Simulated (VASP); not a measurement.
# GW on HfS2, part 2 of 3

How does the gap of HfS2 change from the starting functional to GW? The cell is of the CdI2 type, one of the forms listed for this formula. The start joins lattice constants measured in a paper with the fractional positions of a database entry.

VASP 6.6.1, plane waves and PAW; the level of theory is named at each step.

So far, gap on the k-mesh (eV): step 3 (empty bands, k-mesh 3×3×2) 1.16.

## Step 4: G0W0, k-mesh 3×3×2

This step: G0W0 on PBE; plane waves and PAW (Hf_sv_GW, S_GW) (VASP 6.6.1).

One pass of GW corrects the levels to first order, with G and W from the starting orbitals.

File INCAR:

```
SYSTEM = HfS2
PREC = Accurate
ENCUT = 330
ISMEAR = 0
SIGMA = 0.01
LREAL = .FALSE.
GGA = PE
NBANDS = 160
LASPH = .TRUE.
ALGO = EVGW0
NELMGW = 1
ENCUTGW = 100
NOMEGA = 48
PRECFOCK = Fast
NBANDSGW = 24
LWAVE = .FALSE.
LCHARG = .FALSE.
```

File POSCAR:

```
HfS2
1.0
    3.6350000000      0.0000000000      0.0000000000
   -1.8175000000      3.1480020000      0.0000000000
    0.0000000000      0.0000000000      5.8500000000
Hf S
1 2
Direct
    0.0000000000      0.0000000000      0.0000000000
    0.6666666700      0.3333333300      0.7531927088
    0.3333333300      0.6666666700      0.2468072912
```

File KPOINTS:

```
Automatic mesh
0
Gamma
3 3 2
0 0 0
```

The projector-augmented-wave data sets are Hf_sv_GW and S_GW (PBE family, release 64).

On the command line:

```bash
$ mpirun -np 8 vasp_std
```

Log:

```text
[banner, memory and clock lines left out]
running    8 mpi-ranks, on    1 nodes
 distrk:  each k-point on    8 cores,    1 groups
 distr:  one band on    1 cores,    8 groups

 POSCAR found type information on POSCAR HfS
 POSCAR found :  2 types and       3 ions
 [... a notice as in an earlier step ...]

|                                                                             |
|           W    W    AA    RRRRR   N    N  II  N    N   GGGG   !!!           |
|           W    W   A  A   R    R  NN   N  II  NN   N  G    G  !!!           |
|           W    W  A    A  R    R  N N  N  II  N N  N  G       !!!           |
|           W WW W  AAAAAA  RRRRR   N  N N  II  N  N N  G  GGG   !            |
|           WW  WW  A    A  R   R   N   NN  II  N   NN  G    G                |
|           W    W  A    A  R    R  N    N  II  N    N   GGGG   !!!           |
|                                                                             |
|     The default for ENCUTGWSOFT is different in this version of VASP.       |
|     please manually set ENCUTGWSOFT =100 in the INCAR file.                 |
|                                                                             |

 LDA part: xc-table for (Slater+PW92), standard interpolation
 found WAVECAR, reading the header
 POSCAR, INCAR and KPOINTS ok, starting setup
 FFT: planning ... GRIDC
 FFT: planning ... GRID_SOFT
 FFT: planning ... GRID
 reading WAVECAR
 the WAVECAR file was read successfully
 initial charge from wavefunction
 available memory per node:     63.84 GB, setting MAXMEM to     65375

 The Fermi energy was updated, please check that it is located mid-gap
 values below the HOMO (VB) or above the LUMO (CB) will cause erroneous energies
 E-fermi :   5.3114

 calculate exact exchange contribution
 the WAVEDER file was read successfully
|                                                                             |
|           W    W    AA    RRRRR   N    N  II  N    N   GGGG   !!!           |
|           W    W   A  A   R    R  NN   N  II  NN   N  G    G  !!!           |
|           W    W  A    A  R    R  N N  N  II  N N  N  G       !!!           |
|           W WW W  AAAAAA  RRRRR   N  N N  II  N  N N  G  GGG   !            |
|           WW  WW  A    A  R   R   N   NN  II  N   NN  G    G                |
|           W    W  A    A  R    R  N    N  II  N    N   GGGG   !!!           |
|                                                                             |
|     Automatic setting of frequency mesh for GW failed. Frequency mesh       |
|     properly not suitable for determining QP energies. Consider             |
|     increasing number of kpoints.                                           |
|                                                                             |

energies w=
    0.000    0.000    0.936    0.000    1.869    0.000    2.793    0.000
    3.707    0.000    4.608    0.000    5.494    0.000    6.364    0.000
    7.217    0.000    8.054    0.000    8.877    0.000    9.686    0.000
   10.484    0.000   11.272    0.000   12.053    0.000   12.831    0.000
   13.607    0.000   14.386    0.000   15.171    0.000   15.965    0.000
   16.772    0.000   17.598    0.000   18.448    0.000   19.326    0.000
   20.239    0.000   21.195    0.000   22.202    0.000   23.270    0.000
   24.411    0.000   25.639    0.000   26.971    0.000   28.430    0.000
   30.043    0.000   31.841    0.000   33.870    0.000   36.186    0.000
   38.864    0.000   42.010    0.000   45.765    0.000   50.339    0.000
   56.039    0.000   63.350    0.000   73.063    0.000   86.587    0.000
  106.675    0.000  139.540    0.000  202.787    0.000  373.651    0.000
 responsefunction array rank=     168
 LDA part: xc-table for (Slater+PW92), standard interpolation

 min. memory requirement per mpi rank     80.0 MB, per node    639.8 MB

 allocating   6 responsefunctions rank=   168
 shmem allocating  48 responsefunctions rank=   168
 response function shared by NCSHMEM nodes    1
 Doing            6  frequencies on each core in blocks of           48
NQ=   1    0.0000    0.0000    0.0000,
|.........|.........|.........|.........|.........|.........|.........|.........
 performed        110000 updates of chi_q(r,r)
 total number of BLAS operations         16.04 Gflops
NQ=   2    0.3333    0.0000    0.0000,
|.........|.........|.........|.........|.........|.........|.........|.........
 performed        312000 updates of chi_q(r,r)
 total number of BLAS operations         50.99 Gflops
NQ=   3    0.3333    0.3333    0.0000,
|.........|.........|.........|.........|.........|.........|.........|.........
 performed        452000 updates of chi_q(r,r)
 total number of BLAS operations         75.32 Gflops
NQ=   4    0.0000    0.0000    0.5000,
|.........|.........|.........|.........|.........|.........|.........|.........
 performed        562000 updates of chi_q(r,r)
 total number of BLAS operations         93.07 Gflops
NQ=   5    0.3333    0.0000    0.5000,
|.........|.........|.........|.........|.........|.........|.........|.........
 performed        764000 updates of chi_q(r,r)
 total number of BLAS operations        130.44 Gflops
NQ=   6    0.3333    0.3333    0.5000,
|.........|.........|.........|.........|.........|.........|.........|.........
 performed        904000 updates of chi_q(r,r)
 total number of BLAS operations        159.98 Gflops
 resolving degeneracies of screened two electron integrals

 calculate QP shifts <psi_nk| G(iteration)W_0 |psi_nk>: iteration 1
 entering main loop
```

Wall time 12 s (8 MPI ranks of Intel Xeon Platinum 8259CL at 2.50GHz (Skylake/Cascade Lake), shared host); peak memory 1.2 GiB; 80 s of CPU time.

Parts of OUTCAR (step 4):

```text
The static configuration has the point symmetry D_3d.

 Found      6 irreducible k-points:

   k-points           NKPTS =      6   k-points in BZ     NKDIM =     18   number of bands    NBANDS=    160

   NELECT =      24.0000    total number of electrons

 E-fermi :   5.3114

 QP shifts <psi_nk| G(iteration)W_0 |psi_nk>: iteration 1
 for sc-GW calculations column KS-energies equals QP-energies in previous step
 and V_xc(KS)=  KS-energies - (<T + V_ion + V_H > + <T+V_H+V_ion>^1  + <V_x>^1)
 k-point   1 :       0.0000    0.0000    0.0000
  band No.  KS-energies  QP-energies   sigma(KS)   V_xc(KS)     V^pw_x(r,r')   Z            occupation Imag(sigma)
    ...
      9       1.8560       1.2729     -14.0792     -13.3043     -16.7388       0.7526       2.0000       0.4079
     10       4.5886       4.0670     -14.3864     -13.7029     -16.4257       0.7631       2.0000       0.2671
     11       4.5886       4.0670     -14.3864     -13.7029     -16.4257       0.7631       2.0000       0.2671
     12       4.7309       4.2585     -14.0948     -13.4748     -15.9472       0.7621       2.0000       0.2537
     13       6.5593       7.2700     -11.9933     -12.9124      -7.4411       0.7733       0.0000      -0.3546
     14       6.5593       7.2700     -11.9933     -12.9124      -7.4411       0.7733       0.0000      -0.3546
     15       7.1740       7.8192     -11.6797     -12.5184      -7.0581       0.7693       0.0000      -0.3909
     16       9.9810      10.8160     -12.6239     -13.7055      -8.4588       0.7720       0.0000      -0.3545
    ...

 k-point   2 :       0.3333    0.0000    0.0000
  band No.  KS-energies  QP-energies   sigma(KS)   V_xc(KS)     V^pw_x(r,r')   Z            occupation Imag(sigma)
    ...
      9       1.6097       0.8795     -13.5389     -12.5721     -16.3631       0.7552       2.0000       0.4459
     10       2.1953       1.6218     -14.1757     -13.4141     -16.7761       0.7530       2.0000       0.3878
     11       3.3982       2.7889     -13.9286     -13.1274     -16.1617       0.7604       2.0000       0.3113
     12       3.5878       3.0502     -13.5371     -12.8272     -15.6176       0.7573       2.0000       0.3015
     13       5.9975       6.5287     -11.5113     -12.1959      -7.4885       0.7759       0.0000      -0.2986
     14       8.1712       8.9489     -12.5421     -13.5602      -7.5505       0.7639       0.0000      -0.4452
     15       8.4361       9.1774     -12.3503     -13.3204      -7.3951       0.7641       0.0000      -0.4591
     16      10.5719      11.3502     -12.2082     -13.2062      -7.6641       0.7799       0.0000      -0.4019
    ...

 k-point   3 :       0.3333    0.3333    0.0000
  band No.  KS-energies  QP-energies   sigma(KS)   V_xc(KS)     V^pw_x(r,r')   Z            occupation Imag(sigma)
    ...
      9       1.1291       0.3791     -13.1206     -12.1301     -15.8620       0.7572       2.0000       0.4600
     10       2.4950       1.8830     -13.4989     -12.6856     -16.0030       0.7525       2.0000       0.3893
     11       2.4950       1.8830     -13.4989     -12.6856     -16.0030       0.7525       2.0000       0.3893
     12       3.0249       2.3545     -13.8121     -12.9256     -16.3315       0.7562       2.0000       0.3431
     13       7.1463       7.7601     -11.6524     -12.4437      -7.0147       0.7758       0.0000      -0.3704
     14       8.2897       9.0388     -12.6397     -13.6203      -7.9238       0.7640       0.0000      -0.4279
     15       8.2897       9.0388     -12.6397     -13.6203      -7.9238       0.7640       0.0000      -0.4279
     16      10.2265      11.0467     -12.3024     -13.3567      -7.7334       0.7779       0.0000      -0.4066
    ...

[... 7 parts as in an earlier step ...]

[... 3 further parts left out ...]
```

Numbers from this step:

```
quasiparticle gap on the mesh                 : 2.163 eV
smallest direct quasiparticle gap on the mesh : 3.011 eV
gap of the starting orbitals on the mesh      : 1.161 eV
```

GW takes the gap from 1.161 to 2.163 eV. The mesh misses a band edge: at the starting level the path gave a gap 0.23 eV smaller. Spin-orbit coupling is left out. The value holds for 160 bands, ENCUTGW = 100 eV and this mesh, and isn't shown to be converged in them. VASP warns that the automatic setting of its frequency mesh failed and advises more k points, so the value is in doubt.

## Step 5: Ground state, k-mesh 6×6×4

This step: PBE; plane waves and PAW (Hf_sv_GW, S_GW) (VASP 6.6.1).

The orbitals come from a self-consistent PBE run. A small SIGMA keeps every occupation at zero or full.

File INCAR:

```
SYSTEM = HfS2
PREC = Accurate
ENCUT = 330
EDIFF = 1E-08
NELM = 100
ISMEAR = 0
SIGMA = 0.01
LREAL = .FALSE.
ALGO = Normal
GGA = PE
NBANDS = 18
LASPH = .TRUE.
LORBIT = 11
LWAVE = .TRUE.
LCHARG = .FALSE.
KPAR = 8
```

POSCAR is that of step 4.

File KPOINTS:

```
Automatic mesh
0
Gamma
6 6 4
0 0 0
```

On the command line:

```bash
$ mpirun -np 8 vasp_std
```

Log:

```text
[banner, memory and clock lines left out]
running    8 mpi-ranks, on    1 nodes
[...]
[... a notice as in an earlier step ...]

 LDA part: xc-table for (Slater+PW92), standard interpolation
 POSCAR, INCAR and KPOINTS ok, starting setup
[...]
entering main loop
       N       E                     dE             d eps       ncg     rms          rms(c)
DAV:   1     0.126933955804E+03    0.12693E+03   -0.93372E+03   864   0.856E+02
DAV:   2    -0.207802773746E+02   -0.14771E+03   -0.14545E+03  1142   0.234E+02
DAV:   3    -0.282791441739E+02   -0.74989E+01   -0.74841E+01  1134   0.583E+01
DAV:   4    -0.284833068137E+02   -0.20416E+00   -0.20412E+00  1432   0.746E+00
[...]
DAV:  16    -0.256555578893E+02   -0.12084E-07   -0.10033E-07  1146   0.187E-03    0.298E-04
DAV:  17    -0.256555579106E+02   -0.21313E-07   -0.10472E-08   880   0.648E-04    0.182E-03
DAV:  18    -0.256555579190E+02   -0.84060E-08   -0.13775E-09   578   0.235E-04
   1 F= -.25655558E+02 E0= -.25655558E+02  d E =-.118630-175
 writing wavefunctions
```

The job ended after 9.6 s (8 MPI ranks; peak memory 1.3 GiB).

OUTCAR, selected parts (step 5):

```text
  Total        0.3065706      0.3065706      0.6204483      0.0000000     -0.0000000      0.0000000
  in kB        7.3374618      7.3374603     14.8498104      0.0000000     -0.0000000      0.0000000
  external PRESSURE =       9.8415775 kB  Pullay stress =       0.0000000 kB

 POSITION                                       TOTAL-FORCE (eV/Angst)
 -----------------------------------------------------------------------------------
      0.00000      0.00000      0.00000         0.000000      0.000000      0.000000
      1.81750      1.04933      4.40618        -0.000000     -0.000000     -0.010299
     -0.00000      2.09867      1.44382         0.000000      0.000000      0.010299
 -----------------------------------------------------------------------------------
    total drift:                                0.000000      0.000000     -0.000000

  FREE ENERGIE OF THE ION-ELECTRON SYSTEM (eV)
  ---------------------------------------------------
  free  energy   TOTEN  =       -25.6555579190 eV

  energy  without entropy=      -25.6555579190  energy(sigma->0) =      -25.65555792

[... 1 part as in an earlier step ...]

[... 2 further parts left out ...]
[key lines of the parts left out:]
E-fermi :   4.8878
```

This step gave:

| Property | Result |
| --- | --- |
| free energy (TOTEN) | -25.66 eV |
| Fermi energy | 4.888 eV |
| pressure | 0.9842 GPa |
| gap on the k-mesh | 0.9974 eV |
| least direct gap on the k-mesh | 1.880 eV |

The cell has a gap of 0.997 eV on this mesh. Spin-orbit coupling is left out, which can shift or reorder these edges.

## Step 6: Empty bands, k-mesh 6×6×4

The empty bands are made again, for the run that follows.

File INCAR:

```
SYSTEM = HfS2
PREC = Accurate
ENCUT = 330
ISMEAR = 0
SIGMA = 0.01
LREAL = .FALSE.
GGA = PE
NBANDS = 160
LASPH = .TRUE.
ALGO = Exact
NELM = 1
LWAVE = .TRUE.
LCHARG = .FALSE.
LOPTICS = .TRUE.
NEDOS = 1000
CSHIFT = 0.1
```

POSCAR is that of step 5.

KPOINTS is that of step 5.

On the command line:

```bash
$ mpirun -np 8 vasp_std
```

Log:

```text
[banner, memory and clock lines left out]
running    8 mpi-ranks, on    1 nodes
[...]
[... a notice as in an earlier step ...]

 LDA part: xc-table for (Slater+PW92), standard interpolation
 found WAVECAR, reading the header
  number of bands has changed, file:    18 present:   160
  trying to continue reading WAVECAR, but it might fail
 POSCAR, INCAR and KPOINTS ok, starting setup
[...]
reading WAVECAR
 random initialization beyond band           18
 the WAVECAR file was read successfully
 initial charge from wavefunction
 entering main loop
       N       E                     dE             d eps       ncg     rms          rms(c)
DIA:   1    -0.256555579149E+02   -0.25656E+02    0.00000E+00     0   0.000E+00
   1 F= -.25655558E+02 E0= -.25655558E+02  d E =-.110247-108
 writing wavefunctions
 optical routines
 imaginary and real dielectric function
 recalculating local potential from charge density
 direction            1
 direction            2
 direction            3
```

It took 14 s on 8 MPI ranks; peak memory 1.5 GiB; 88 s of CPU time.

From OUTCAR (step 6):

```text
  Total        0.3065910      0.3065909      0.6204973     -0.0000000      0.0000000      0.0000000
  in kB        7.3379490      7.3379474     14.8509823     -0.0000000      0.0000000      0.0000000
  external PRESSURE =       9.8422929 kB  Pullay stress =       0.0000000 kB

 POSITION                                       TOTAL-FORCE (eV/Angst)
 -----------------------------------------------------------------------------------
      0.00000      0.00000      0.00000        -0.000000     -0.000000      0.000000
      1.81750      1.04933      4.40618         0.000000     -0.000000     -0.010291
     -0.00000      2.09867      1.44382        -0.000000      0.000000      0.010291
 -----------------------------------------------------------------------------------
    total drift:                                0.000000      0.000000     -0.000000

  FREE ENERGIE OF THE ION-ELECTRON SYSTEM (eV)
  ---------------------------------------------------
  free  energy   TOTEN  =       -25.6555579149 eV

  energy  without entropy=      -25.6555579149  energy(sigma->0) =      -25.65555791

[... 1 part as in an earlier step ...]

[... 2 further parts left out ...]
[key lines of the parts left out:]
E-fermi :   4.8442
```

## Correction: the frequency grid was too coarse

The log of the run of step 4 flags a fault:

```text
 -----------------------------------------------------------------------------
|                                                                             |
|           W    W    AA    RRRRR   N    N  II  N    N   GGGG   !!!           |
|           W    W   A  A   R    R  NN   N  II  NN   N  G    G  !!!           |
|           W    W  A    A  R    R  N N  N  II  N N  N  G       !!!           |
|           W WW W  AAAAAA  RRRRR   N  N N  II  N  N N  G  GGG   !            |
|           WW  WW  A    A  R   R   N   NN  II  N   NN  G    G                |
|           W    W  A    A  R    R  N    N  II  N    N   GGGG   !!!           |
|                                                                             |
|     Automatic setting of frequency mesh for GW failed. Frequency mesh       |
|     properly not suitable for determining QP energies. Consider             |
|     increasing number of kpoints.                                           |
|                                                                             |
 -----------------------------------------------------------------------------
```

NOMEGA = 48 has to cover frequencies up to 374 eV, and near 10 eV its points are 0.80 eV apart. Its first step, 0.94 eV, is too large beside a starting gap of 1.16 eV. The warning suggests more k points, but the grid itself can be refined on the same mesh. A coarse grid also brings a wide broadening, because the default CSHIFT goes as OMEGAMAX/NOMEGA, and that shifts the quasiparticle levels.

The rerun takes more frequencies, sets the end of the grid's dense part (OMEGAMAX), and fixes CSHIFT so that grid and broadening can be tested one at a time. After a fresh ground state and empty bands, the GW step runs with these changes:

```diff
-NOMEGA = 48
+NOMEGA = 384
+MAXMEM = 1400
+OMEGAMAX = 30
+CSHIFT = 0.2
```

MAXMEM only caps each rank's memory. Started by `mpirun -np 8 vasp_std`, it gives these band edges in OUTCAR:

```text
 k-point   1 :       0.0000    0.0000    0.0000
  band No.  KS-energies  QP-energies   sigma(KS)   V_xc(KS)     V^pw_x(r,r')   Z            occupation Imag(sigma)
    ...
     12       4.7309       4.3664     -13.9650     -13.4748     -15.9472       0.7437       2.0000       0.0359
    ...
 k-point   5 :       0.3333    0.0000    0.5000
  band No.  KS-energies  QP-energies   sigma(KS)   V_xc(KS)     V^pw_x(r,r')   Z            occupation Imag(sigma)
    ...
     13       5.8918       6.2672     -11.5317     -12.0272      -7.2522       0.7578       0.0000      -0.0465
```

All runs of the test:

| run | NOMEGA | OMEGAMAX (eV) | CSHIFT (eV) | spacing near 10 eV (eV) | grid warning | gap (eV) | wall time |
| --- | --- | --- | --- | --- | --- | --- | --- |
| first run | 48 | default | default | 0.80 | yes | 2.163 | 12 s |
| the same again | 48 | default | default | 0.80 | yes | 2.163 | 11 s |
| test | 192 | 30 | 0.4 | 0.31 | no | 1.926 | 15 s |
| test | 192 | 30 | 0.2 | 0.31 | no | 1.903 | 18 s |
| rerun | 384 | 30 | 0.2 | 0.15 | no | 1.901 | 24 s |

Doubling the grid from 192 to 384 points moves the gap by 2 meV, and the warning is gone. Halving the broadening from 0.4 to 0.2 eV moves it by 23 meV. So the frequency integration is now good to about 0.02 eV. The first run was on 8 MPI ranks of Intel Xeon Platinum 8259CL at 2.50GHz (Skylake/Cascade Lake), shared host. The new runs used another build of VASP 6.6.1, on 8 MPI ranks of AMD EPYC (Zen 3) in a virtual machine, shared host.

The quasiparticle gap on this mesh is 1.90 eV, not 2.16 eV: the first grid put it 0.26 eV (14 %) too high. The GW correction to the starting gap is +0.74 eV in place of +1.00 eV. The smallest direct gap goes from 3.01 to 2.72 eV. Anything else that rests on VASP's first quasiparticle levels still carries the first grid's error. The reruns keep the bands, response cutoff and k mesh of the first, so they say nothing about convergence in those.

(Part 2 of 3 ends here.)

[Lines on the potential files, build, host, timing and source positions are cut from VASP's logs without a mark.]

[Logs are printed without paths, hosts, clocks, repeated set-up lines and the standing remarks that a program may print on its own settings, such as how far it seeks lower states.]

[Hosts, paths, dates, database ids (printed as entryN), source tags and the programs' standing remarks are cut or masked in the printed files.]

[Pressures printed for these runs are not shown converged in the cutoff: they can be off by several GPa and have the wrong sign.]

[In band tables of VASP the shares of atoms and orbitals are scaled to a sum of 1 inside the atoms' spheres.]
